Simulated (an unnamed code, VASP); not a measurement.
## CuI (Marshite) in two plane-wave programs

Wanted: the spread between two codes on one cell, functional and k mesh. The cell is taken from a series of runs on this material, whose earlier steps may have relaxed, scaled, displaced or heated it; both programs get it as it stands.

Main program and level: unnamed code; plane waves, with VASP 6.6.1 beside it; zone-centre phonons at LDA.

## (1) Set-up

It takes space group F-43m (No. 216, cubic). The conventional cell has a = 5.862 Å, b = 5.862 Å, c = 5.862 Å, α = 90.00°, β = 90.00°, γ = 90.00°. Nearest to I lie 4 Cu at 2.54 Å. Nearest to Cu lie 4 I at 2.54 Å. Farther neighbours and most contacts between anions are not listed.

## (2) VASP: zone-centre phonons, LDA

Second derivatives magnify differences that forces hide, and they need a tight electronic threshold.

Lines of VASP's logs that name or quote its potential files are left out.

Contents of INCAR:

```
SYSTEM = CuI
PREC = Accurate
ENCUT = 400
EDIFF = 1E-08
NELM = 100
ISMEAR = 0
SIGMA = 0.01
LREAL = .FALSE.
ALGO = Normal
GGA = CA
NBANDS = 15
LASPH = .TRUE.
LORBIT = 11
LWAVE = .FALSE.
LCHARG = .FALSE.
KPAR = 2
ISIF = 2
IBRION = 8
LEPSILON = .TRUE.
```

Contents of POSCAR:

```
CuI
1.0
    0.0000000000      2.9309762125      2.9309762125
    2.9309762125      0.0000000000      2.9309762125
    2.9309762125      2.9309762125      0.0000000000
I Cu
1 1
Direct
    0.0000000000      0.0000000000      0.0000000000
    0.7500000000      0.7500000000      0.7500000000
```

Contents of KPOINTS:

```
Automatic mesh
0
Gamma
6 6 6
0 0 0
```

The projector-augmented-wave data sets are I and Cu (LDA family, release 64).

On the command line:

```bash
$ mpirun -np 2 vasp_std
```

Numbers of over 12 decimals in the logs are rounded to 6 here.

Log:

```text
[banner, memory and clock lines left out]
running    2 mpi-ranks, on    1 nodes
 distrk:  each k-point on    1 cores,    2 groups
 distr:  one band on    1 cores,    1 groups

 POSCAR found type information on POSCAR I Cu
 POSCAR found :  2 types and       2 ions
 LDA part: xc-table for (Slater(with rela. corr.)+CA(PZ))
 , standard interpolation
 POSCAR, INCAR and KPOINTS ok, starting setup
 FFT: planning ... GRIDC
 FFT: planning ... GRID_SOFT
 FFT: planning ... GRID
 WAVECAR not read
 entering main loop
       N       E                     dE             d eps       ncg     rms          rms(c)
DAV:   1     0.904468236569E+02    0.90447E+02   -0.65138E+03   480   0.109E+03
DAV:   2    -0.171170037492E+01   -0.92159E+02   -0.85252E+02   508   0.234E+02
DAV:   3    -0.716713990703E+01   -0.54554E+01   -0.53673E+01   620   0.619E+01
DAV:   4    -0.731804345456E+01   -0.15090E+00   -0.15084E+00   558   0.984E+00
DAV:   5    -0.732614568612E+01   -0.81022E-02   -0.81021E-02   751   0.242E+00    0.638E+00
DAV:   6    -0.721863984794E+01    0.10751E+00   -0.40087E+00   501   0.592E+01    0.404E+00
DAV:   7    -0.700147368092E+01    0.21717E+00   -0.96204E-01   543   0.359E+01    0.200E+00
DAV:   8    -0.699823318750E+01    0.32405E-02   -0.53656E-02   774   0.379E+00    0.535E-01
DAV:   9    -0.699418741731E+01    0.40458E-02   -0.11603E-02   613   0.343E+00    0.262E-01
DAV:  10    -0.699422120507E+01   -0.33788E-04   -0.64691E-04   606   0.175E-01    0.185E-01
DAV:  11    -0.699405488937E+01    0.16632E-03   -0.84444E-04   621   0.103E+00    0.402E-02
DAV:  12    -0.699405781807E+01   -0.29287E-05   -0.10226E-04   693   0.126E-01    0.419E-02
DAV:  13    -0.699405704324E+01    0.77483E-06   -0.29101E-06   748   0.119E-02    0.194E-02
DAV:  14    -0.699405600398E+01    0.10393E-05   -0.15046E-06   741   0.339E-02    0.941E-03
DAV:  15    -0.699405583897E+01    0.16501E-06   -0.67520E-07   769   0.209E-02    0.438E-03
DAV:  16    -0.699405582798E+01    0.10987E-07   -0.11275E-07   667   0.104E-02    0.103E-03
DAV:  17    -0.699405582626E+01    0.17183E-08   -0.98968E-09   355   0.221E-03
   1 F= -.69940558E+01 E0= -.69940558E+01  d E =-.702443E-13
 Linear response reoptimize wavefunctions to high precision
DAV:   1    -0.699405582588E+01    0.38744E-09   -0.63570E-09   686   0.134E-03
DAV:   2    -0.699405582593E+01   -0.52069E-10   -0.62609E-10   346   0.179E-04
 Linear response G [H, r] |phi>, progress :
  Direction:   1
       N       E                     dE             d eps       ncg     rms
RMM:   1    -0.631378111886E+02   -0.63138E+02    0.69391E+01   697   0.215E+02
RMM:   2    -0.630402241200E+02    0.97587E-01   -0.10426E+01   742   0.520E+01
RMM:   3    -0.653037311658E+02   -0.22635E+01   -0.79847E+00   843   0.195E+01
RMM:   4    -0.655057783796E+02   -0.20205E+00   -0.80981E-01   862   0.552E+00
RMM:   5    -0.655175560993E+02   -0.11778E-01   -0.42384E-02   839   0.150E+00
RMM:   6    -0.655182259420E+02   -0.66984E-03   -0.45462E-03   874   0.479E-01
RMM:   7    -0.655183386509E+02   -0.11271E-03   -0.39772E-04   856   0.153E-01
RMM:   8    -0.655183635404E+02   -0.24890E-04    0.17178E-04   843   0.386E-02
RMM:   9    -0.655183736931E+02   -0.10153E-04    0.10937E-04   877   0.133E-02
RMM:  10    -0.655183793488E+02   -0.56557E-05    0.56881E-05   845   0.484E-03
RMM:  11    -0.655183797882E+02   -0.43941E-06    0.53784E-05   843   0.286E-03
RMM:  12    -0.655183763445E+02    0.34437E-05    0.88417E-05   748   0.197E-03
RMM:  13    -0.655183801285E+02   -0.37840E-05    0.50612E-05   622   0.176E-03
RMM:  14    -0.655183755820E+02    0.45465E-05    0.96081E-05   541   0.170E-03
RMM:  15    -0.655183800497E+02   -0.44677E-05    0.51404E-05   501   0.170E-03
RMM:  16    -0.655183755783E+02    0.44715E-05    0.96121E-05   481   0.170E-03
 Linear response G [H, r] |phi>, progress :
  Direction:   2
       N       E                     dE             d eps       ncg     rms
RMM:   1    -0.615998487533E+02   -0.61600E+02    0.63700E+01   705   0.216E+02
RMM:   2    -0.646998744968E+02   -0.31000E+01   -0.94340E+00   743   0.502E+01
RMM:   3    -0.669284692454E+02   -0.22286E+01   -0.78308E+00   842   0.192E+01
RMM:   4    -0.671329935962E+02   -0.20452E+00   -0.83885E-01   866   0.550E+00
RMM:   5    -0.671436962009E+02   -0.10703E-01   -0.38351E-02   850   0.146E+00
RMM:   6    -0.671443897615E+02   -0.69356E-03   -0.50150E-03   871   0.479E-01
RMM:   7    -0.671444972580E+02   -0.10750E-03   -0.54937E-04   859   0.153E-01
RMM:   8    -0.671445229768E+02   -0.25719E-04   -0.51993E-05   853   0.389E-02
RMM:   9    -0.671445260090E+02   -0.30322E-05   -0.41121E-05   870   0.122E-02
RMM:  10    -0.671445370914E+02   -0.11082E-04   -0.14740E-04   846   0.487E-03
RMM:  11    -0.671445281573E+02    0.89341E-05   -0.57574E-05   851   0.239E-03
RMM:  12    -0.671445340128E+02   -0.58555E-05   -0.11585E-04   760   0.195E-03
RMM:  13    -0.671445327694E+02    0.12434E-05   -0.10339E-04   649   0.171E-03
[...]
RMM:   8    -0.114339479699E+01   -0.61811E-06   -0.28850E-06   831   0.786E-03
RMM:   9    -0.114339490837E+01   -0.11138E-06   -0.49199E-07   785   0.268E-03
RMM:  10    -0.114339490485E+01    0.35239E-08   -0.67526E-08   718   0.932E-04
 change of polarisation eV/A/(eV/A) component  2 :     0.905     2.287    -0.333
[...]
RMM:   3    -0.931389514258E+00    0.20016E-01    0.20747E-02  2163   0.157E+00    0.798E-01
RMM:   4    -0.949275047113E+00   -0.17886E-01   -0.32013E-02  2270   0.131E+00    0.148E-01
RMM:   5    -0.954107763751E+00   -0.48327E-02   -0.52548E-03  2317   0.452E-01    0.600E-02
RMM:   6    -0.957130859632E+00   -0.30231E-02   -0.48522E-04  2294   0.166E-01    0.229E-02
RMM:   7    -0.957144563284E+00   -0.13704E-04   -0.56216E-05  2199   0.728E-02    0.194E-02
RMM:   8    -0.957179691525E+00   -0.35128E-04   -0.19225E-05  2229   0.359E-02    0.109E-02
RMM:   9    -0.957298021163E+00   -0.11833E-03   -0.89935E-06  2489   0.145E-02    0.342E-03
RMM:  10    -0.957290597054E+00    0.74241E-05    0.47539E-07  2386   0.454E-03    0.139E-03
RMM:  11    -0.957290112535E+00    0.48452E-06    0.35193E-07  2469   0.167E-03    0.370E-04
RMM:  12    -0.957292638932E+00   -0.25264E-05    0.85385E-08  2411   0.644E-04    0.653E-05
RMM:  13    -0.957292038802E+00    0.60013E-06   -0.40118E-09  2317   0.268E-04    0.616E-05
RMM:  14    -0.957292279632E+00   -0.24083E-06    0.58690E-09  1763   0.141E-04    0.736E-06
 change of polarisation eV/A/(eV/A) component  2 :     0.473     1.835     0.139
 dielectric tensor                  component  2 :     1.698     7.595     0.501
 Linear response to external field, progress :
  Direction:   3
       N       E                     dE             d eps       ncg     rms          rms(c)
RMM:   1    -0.457731480294E+00   -0.45773E+00    0.86233E-02  1949   0.194E+01
RMM:   2    -0.951432301335E+00   -0.49370E+00    0.74921E-02  2173   0.261E+00    0.134E+00
RMM:   3    -0.931266463010E+00    0.20166E-01    0.21969E-02  2157   0.157E+00    0.798E-01
RMM:   4    -0.949299175819E+00   -0.18033E-01   -0.32148E-02  2268   0.131E+00    0.148E-01
RMM:   5    -0.954057671513E+00   -0.47585E-02   -0.52535E-03  2317   0.453E-01    0.613E-02
RMM:   6    -0.957125974361E+00   -0.30683E-02   -0.55058E-04  2301   0.169E-01    0.235E-02
RMM:   7    -0.957149813231E+00   -0.23839E-04   -0.39207E-05  2187   0.749E-02    0.200E-02
RMM:   8    -0.957177351921E+00   -0.27539E-04   -0.22167E-05  2251   0.361E-02    0.109E-02
RMM:   9    -0.957294327627E+00   -0.11698E-03    0.54545E-07  2479   0.142E-02    0.339E-03
RMM:  10    -0.957290785758E+00    0.35419E-05    0.19455E-07  2404   0.470E-03    0.146E-03
RMM:  11    -0.957289639508E+00    0.11463E-05   -0.55442E-07  2450   0.174E-03    0.432E-04
RMM:  12    -0.957292303674E+00   -0.26642E-05    0.45404E-08  2429   0.692E-04    0.649E-05
RMM:  13    -0.957291219817E+00    0.10839E-05   -0.28153E-08  2374   0.289E-04    0.618E-05
RMM:  14    -0.957291502391E+00   -0.28257E-06   -0.39372E-08  1845   0.147E-04    0.119E-05
RMM:  15    -0.957291200839E+00    0.30155E-06   -0.29115E-08  1371   0.973E-05    0.163E-05
RMM:  16    -0.957291206317E+00   -0.54775E-08   -0.37476E-08  1128   0.857E-05    0.211E-06
 change of polarisation eV/A/(eV/A) component  3 :     0.358     0.284     1.835
 dielectric tensor                  component  3 :     1.286     1.020     7.595
 Linear response DOF=           2
 Linear response progress:
  Degree of freedom:   1/  2
       N       E                     dE             d eps       ncg     rms          rms(c)
RMM:   1    -0.759846593258E-01   -0.75985E-01    0.91328E-02  3031   0.239E+00
RMM:   2    -0.771494699066E-01   -0.11648E-02   -0.68355E-03  2165   0.100E+00    0.108E-01
RMM:   3    -0.778353785039E-01   -0.68591E-03   -0.24720E-03  2421   0.339E-01    0.472E-02
RMM:   4    -0.778895050105E-01   -0.54127E-04   -0.22865E-04  2492   0.101E-01    0.469E-02
RMM:   5    -0.779353639865E-01   -0.45859E-04   -0.26692E-05  2366   0.363E-02    0.563E-03
RMM:   6    -0.779223840731E-01    0.12980E-04   -0.27873E-06  2382   0.112E-02    0.163E-03
RMM:   7    -0.779116335974E-01    0.10750E-04   -0.92834E-08  2307   0.499E-03    0.744E-04
RMM:   8    -0.779081552823E-01    0.34783E-05   -0.18189E-07  2230   0.283E-03    0.662E-04
RMM:   9    -0.779070729615E-01    0.10823E-05   -0.44797E-08  2577   0.119E-03    0.581E-04
RMM:  10    -0.779073406766E-01   -0.26772E-06   -0.13686E-08  2473   0.398E-04    0.358E-04
RMM:  11    -0.779070369012E-01    0.30378E-06   -0.18993E-08  2600   0.209E-04    0.123E-04
RMM:  12    -0.779069116444E-01    0.12526E-06    0.76009E-09  2360   0.111E-04    0.808E-05
RMM:  13    -0.779068699671E-01    0.41677E-07    0.87715E-09  2507   0.853E-05    0.949E-06
RMM:  14    -0.779068423332E-01    0.27634E-07    0.57717E-09  2547   0.693E-05    0.538E-06
RMM:  15    -0.779068407215E-01    0.16116E-08    0.77206E-09  2532   0.629E-05    0.262E-06
 first order change of Fermi-energy   0.47815E-03
 force on displaced ion       1 direction 1 :  -3.775  -0.000  -0.000
 Born effective charge ion    1 direction 1 :  -1.143   0.000   0.000
 Linear response progress:
  Degree of freedom:   2/  2
       N       E                     dE             d eps       ncg     rms          rms(c)
RMM:   1    -0.246628634316E+00   -0.24663E+00   -0.12844E-01  1959   0.512E+00
RMM:   2    -0.246665508681E+00   -0.36874E-04   -0.82937E-03  1907   0.108E+00    0.852E-02
RMM:   3    -0.247009177309E+00   -0.34367E-03   -0.10687E-03  2169   0.259E-01    0.516E-02
RMM:   4    -0.247332119070E+00   -0.32294E-03   -0.99317E-05  2280   0.772E-02    0.520E-03
RMM:   5    -0.247320238614E+00    0.11880E-04   -0.60845E-06  2317   0.192E-02    0.401E-03
RMM:   6    -0.247314520508E+00    0.57181E-05   -0.63052E-07  2336   0.729E-03    0.179E-03
RMM:   7    -0.247321214907E+00   -0.66944E-05   -0.19235E-07  2357   0.328E-03    0.111E-03
RMM:   8    -0.247319565808E+00    0.16491E-05   -0.47063E-08  2238   0.129E-03    0.434E-04
RMM:   9    -0.247318873776E+00    0.69203E-06   -0.31287E-08  2273   0.603E-04    0.206E-04
RMM:  10    -0.247318747630E+00    0.12615E-06   -0.34949E-08  2385   0.268E-04    0.301E-05
RMM:  11    -0.247318760758E+00   -0.13127E-07   -0.32128E-08  2365   0.183E-04    0.812E-06
RMM:  12    -0.247318844040E+00   -0.83282E-07   -0.31294E-08  2459   0.137E-04    0.678E-06
RMM:  13    -0.247318828031E+00    0.16009E-07   -0.31043E-08  2389   0.125E-04    0.494E-06
RMM:  14    -0.247318834735E+00   -0.67039E-08   -0.31529E-08  2383   0.120E-04    0.203E-06
 first order change of Fermi-energy  -0.12279E-03
 force on displaced ion       2 direction 1 :  -3.784   0.000   0.000
 Born effective charge ion    2 direction 1 :   1.024   0.000   0.000
 Born effective charges drift removed
 Linear response finished
```

Parts of OUTCAR (step 2):

```text
ion  position               nearest neighbor table
   1  0.000  0.000  0.000-   2 2.54   2 2.54   2 2.54   2 2.54
   2  0.750  0.750  0.750-   1 2.54   1 2.54   1 2.54   1 2.54

  LATTYP: Found a face centered cubic cell.
 ALAT       =     5.8619524250

 Subroutine GETGRP returns: Found 24 space group operations
 (whereof 24 operations were pure point group operations)

The static configuration has the point symmetry T_d .

 Found     16 irreducible k-points:

   k-points           NKPTS =     16   k-points in BZ     NKDIM =     16   number of bands    NBANDS=     15

   dimension x,y,z NGX =    28 NGY =   28 NGZ =   28
   dimension x,y,z NGXF=    56 NGYF=   56 NGZF=   56

   ENCUT  =  400.0 eV  29.40 Ry    5.42 a.u.   6.76  6.76  6.76*2*pi/ulx,y,z

   NELECT =      18.0000    total number of electrons

 k-points in reciprocal lattice and weights: Automatic mesh
   0.00000000  0.00000000  0.00000000       0.005
   0.16666667  0.00000000  0.00000000       0.037
   0.33333333  0.00000000  0.00000000       0.037
   0.50000000  0.00000000  0.00000000       0.019
   0.16666667  0.16666667  0.00000000       0.028
   0.33333333  0.16666667  0.00000000       0.111
   0.50000000  0.16666667  0.00000000       0.111
  -0.33333333  0.16666667  0.00000000       0.111
  -0.16666667  0.16666667  0.00000000       0.056
[...]
-0.33333333  0.33333333  0.16666667       0.111
  -0.33333333  0.50000000  0.16666667       0.056

 average (electrostatic) potential at core
       1 -92.0925       2 -66.0729

  Total       -0.0226111     -0.0226111     -0.0226111      0.0000000      0.0000000      0.0000000
  in kB       -0.7193919     -0.7193919     -0.7193919      0.0000000      0.0000000      0.0000000
  external PRESSURE =      -0.7193919 kB  Pullay stress =       0.0000000 kB

  energy-cutoff  :      400.00
  volume of cell :       50.36
      direct lattice vectors                 reciprocal lattice vectors
     0.000000000  2.930976213  2.930976213    -0.170591627  0.170591627  0.170591627
     2.930976213  0.000000000  2.930976213     0.170591627 -0.170591627  0.170591627
     2.930976213  2.930976213  0.000000000     0.170591627  0.170591627 -0.170591627

 POSITION                                       TOTAL-FORCE (eV/Angst)
 -----------------------------------------------------------------------------------
      0.00000      0.00000      0.00000         0.000000      0.000000     -0.000000
      4.39646      4.39646      4.39646        -0.000000     -0.000000      0.000000
 -----------------------------------------------------------------------------------
    total drift:                                0.000000      0.000000      0.000000

 MACROSCOPIC STATIC DIELECTRIC TENSOR (including local field effects in DFT)
 ------------------------------------------------------
           7.594874    -0.000000    -0.000000
           0.000000     7.594874     0.000000
          -0.000000     0.000000     7.594874
 ------------------------------------------------------

 PIEZOELECTRIC TENSOR (including local field effects)  for field in x, y, z        (C/m^2)
          XX          YY          ZZ          XY          YZ          ZX
  --------------------------------------------------------------------------------
  x    -0.00000     0.00000     0.00000     0.00000    -0.34125    -0.00000
  y     0.00000     0.00000    -0.00000    -0.00000     0.00000    -0.34125
  z    -0.00000    -0.00000    -0.00000    -0.34125    -0.00000     0.00000

 BORN EFFECTIVE CHARGES (including local field effects) (in |e|, cummulative output)
 ---------------------------------------------------------------------------------
 ion    1
    1    -1.08382     0.00000     0.00000
    2     0.00000    -1.08382     0.00000
    3     0.00000     0.00000    -1.08382
 ion    2
    1     1.08382     0.00000     0.00000
    2     0.00000     1.08382     0.00000
    3     0.00000     0.00000     1.08382

 Eigenvectors and eigenvalues of the dynamical matrix
 ----------------------------------------------------

   1 f  =    4.671640 THz    29.352782 2PiTHz  155.829149 cm-1    19.320343 meV
             X         Y         Z           dx          dy          dz
      0.000000  0.000000  0.000000    -0.577190    0.000000    0.000000
      4.396464  4.396464  4.396464     0.816610    0.000000    0.000000

   2 f  =    4.671640 THz    29.352782 2PiTHz  155.829149 cm-1    19.320343 meV
             X         Y         Z           dx          dy          dz
      0.000000  0.000000  0.000000     0.000000    0.577190    0.000000
      4.396464  4.396464  4.396464     0.000000   -0.816610    0.000000

   3 f  =    4.671640 THz    29.352782 2PiTHz  155.829149 cm-1    19.320343 meV
             X         Y         Z           dx          dy          dz
      0.000000  0.000000  0.000000     0.000000    0.000000   -0.577190
      4.396464  4.396464  4.396464     0.000000    0.000000    0.816610

   4 f/i=    0.002545 THz     0.015989 2PiTHz    0.084885 cm-1     0.010524 meV
             X         Y         Z           dx          dy          dz
      0.000000  0.000000  0.000000     0.000000   -0.816610    0.000000
      4.396464  4.396464  4.396464     0.000000   -0.577190    0.000000

   5 f/i=    0.002545 THz     0.015989 2PiTHz    0.084885 cm-1     0.010524 meV
             X         Y         Z           dx          dy          dz
      0.000000  0.000000  0.000000    -0.816610    0.000000    0.000000
      4.396464  4.396464  4.396464    -0.577190    0.000000    0.000000

   6 f/i=    0.002545 THz     0.015989 2PiTHz    0.084885 cm-1     0.010524 meV
             X         Y         Z           dx          dy          dz
      0.000000  0.000000  0.000000     0.000000    0.000000    0.816610
      4.396464  4.396464  4.396464     0.000000    0.000000    0.577190

 MACROSCOPIC STATIC DIELECTRIC TENSOR IONIC CONTRIBUTION
 ------------------------------------------------------
           1.116758     0.000000     0.000000
           0.000000     1.116758     0.000000
           0.000000     0.000000     1.116758
 ------------------------------------------------------

 ELASTIC MODULI CONTR FROM IONIC RELAXATION (kBar)
 Direction    XX          YY          ZZ          XY          YZ          ZX
 --------------------------------------------------------------------------------
 XX          -0.0000     -0.0000      0.0000     -0.0000      0.0000      0.0000
 YY          -0.0000     -0.0000     -0.0000     -0.0000     -0.0000      0.0000
 ZZ           0.0000     -0.0000     -0.0000      0.0000     -0.0000      0.0000
 XY          -0.0000     -0.0000      0.0000   -214.3143      0.0000      0.0000
 YZ           0.0000     -0.0000     -0.0000      0.0000   -214.3143      0.0000
 ZX           0.0000      0.0000      0.0000      0.0000      0.0000   -214.3143
 --------------------------------------------------------------------------------

 PIEZOELECTRIC TENSOR IONIC CONTR  for field in x, y, z        (C/m^2)
          XX          YY          ZZ          XY          YZ          ZX
  --------------------------------------------------------------------------------
  x    -0.00000     0.00000     0.00000     0.00000     0.46034     0.00000
  y    -0.00000    -0.00000    -0.00000     0.00000     0.00000     0.46034
  z     0.00000     0.00000    -0.00000     0.46034     0.00000     0.00000
```

## A fault in the set-up: too coarse a k mesh for the dielectric tensor

The dielectric tensor of VASP's phonon run in step 2 comes from a 6×6×6 mesh. It converges far more slowly with the k mesh than the energy does, because the transitions with the least energy weigh most and often lie in a small part of the zone. VASP doesn't warn of that, so only denser meshes can show it.

The rerun has a denser mesh (without the modes, to save time). Changes to INCAR:

```diff
-IBRION = 8
```

KPOINTS:

```
Automatic mesh
0
Gamma
18 18 18
0 0 0
```

VASP rounds the bands to 16 for these ranks. The runs of the test:

| run | k mesh | ε∞ xx | Born charge xx of the first I (e) | Born charge xx of the first Cu (e) |
| --- | --- | --- | --- | --- |
| first run | 6×6×6 | 7.595 | -1.084 | 1.084 |
| the same again | 6×6×6 | 7.595 | -1.084 | 1.084 |
| test | 9×9×9 | 6.865 | -0.970 | 0.970 |
| test | 12×12×12 | 6.751 | -0.958 | 0.958 |
| rerun | 18×18×18 | 6.723 | -0.956 | 0.956 |

The last two rows agree within 0.028 in ε∞ and 0.003 e, so these results are converged in this setting to about that. The first run was on 2 MPI ranks of AMD EPYC 7R43 (Zen 3), shared host. The new runs used another build of VASP 6.6.1, on 16 MPI ranks of AMD EPYC (Zen 4) in a virtual machine, shared host.

ε∞ xx goes from 7.595 to 6.723 (-11.5 %), the Born charge xx of the first I goes from -1.084 to -0.956 e (-11.8 %) and the Born charge xx of the first Cu goes from 1.084 to 0.956 e (-11.8 %). These values supersede the first ones. Other numbers and conclusions above still rest on the first settings, and may be off too.

(Continued in part 2 of 2.)

[Lines on the potential files, build, host, timing and source positions are cut from VASP's logs without a mark.]

[Logs are printed without paths, hosts, clocks, repeated set-up lines and the standing remarks that a program may print on its own settings, such as how far it seeks lower states.]

[Hosts, paths, dates, database ids (printed as entryN), source tags and the programs' standing remarks are cut or masked in the printed files.]
